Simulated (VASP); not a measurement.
Crystal: Mg.

```xyz
1
Lattice="2.4013 0.0000 0.0000 -1.2007 2.0796 0.0000 0.0000 0.0000 2.2117" Properties=species:S:1:pos:R:3 pbc="T T T"
Mg    0.0000    0.0000    0.0000
```

Base run:

```yaml
Program: VASP 6.6.1
Functional: PBE
Potentials_or_basis: VASP PAW PBE potentials, release 64 (Mg_sv)
Cutoff: 600 eV
k_mesh: 14 × 14 × 13
Occupations: fermi-dirac, width 0.1 eV
Spin: no spin polarisation
```

Its results: band gap on the k mesh zero (band 5 reaches 11.10 eV, above the bottom of band 6 at 5.71 eV); pressure 108.2 GPa.

**Question.** The run is repeated on the same cell with these changes: potentials or basis from VASP PAW PBE potentials, release 64 (Mg_sv) to VASP PAW PBE potentials, release 64 (Mg); cutoff from 600 eV to 520 eV; further incar settings from ALGO = Normal; EDIFF = 1e-06; NBANDS = 11 to ALGO = Normal; EDIFF = 1e-06; NBANDS = 7; valence electrons from 10 to 2. What comes out?

**Answer.** Band gap on the k mesh zero (band 1 reaches 11.62 eV, above the bottom of band 2 at 6.22 eV); pressure 110.0 GPa.

Caveats: the cutoff is under 1.25 times the usual one of these potentials, so pressure, stress and relaxed cells hold a basis-set (Pulay) error (some runs).

A second look at the settings:

A setting needs another look in one of the VASP runs behind these results (Mg, PBE, 14×14×13 mesh, Mg_sv). ENCUT = 600 eV leaves little margin over the default cutoff (ENMAX) of the Mg_sv potential. An incomplete basis shows most in the stress, where it acts as a false pressure (Pulay stress), and so also in a relaxed cell. The usual choice for stresses is about 1.3 times the largest ENMAX.

So the calculation was run again with this line in the INCAR, and nothing else changed:

```
ENCUT = 650
```

|  | first run | second run |
| --- | --- | --- |
| pressure (GPa) | 108.24 | 107.38 |

With the change the pressure falls by 0.86 GPa. As far as this setting goes, the second run's values are the better ones. The other settings and the input cell are as before, and weren't tested.

Both runs used VASP 6.6.1, the later one in a build with local bug fixes that don't change this comparison. The second took 7.7 s on one core of an Intel Xeon 6975P-C, on a shared host.

The runs were launched with `mpirun -np 1 vasp_std > vasp.out`.
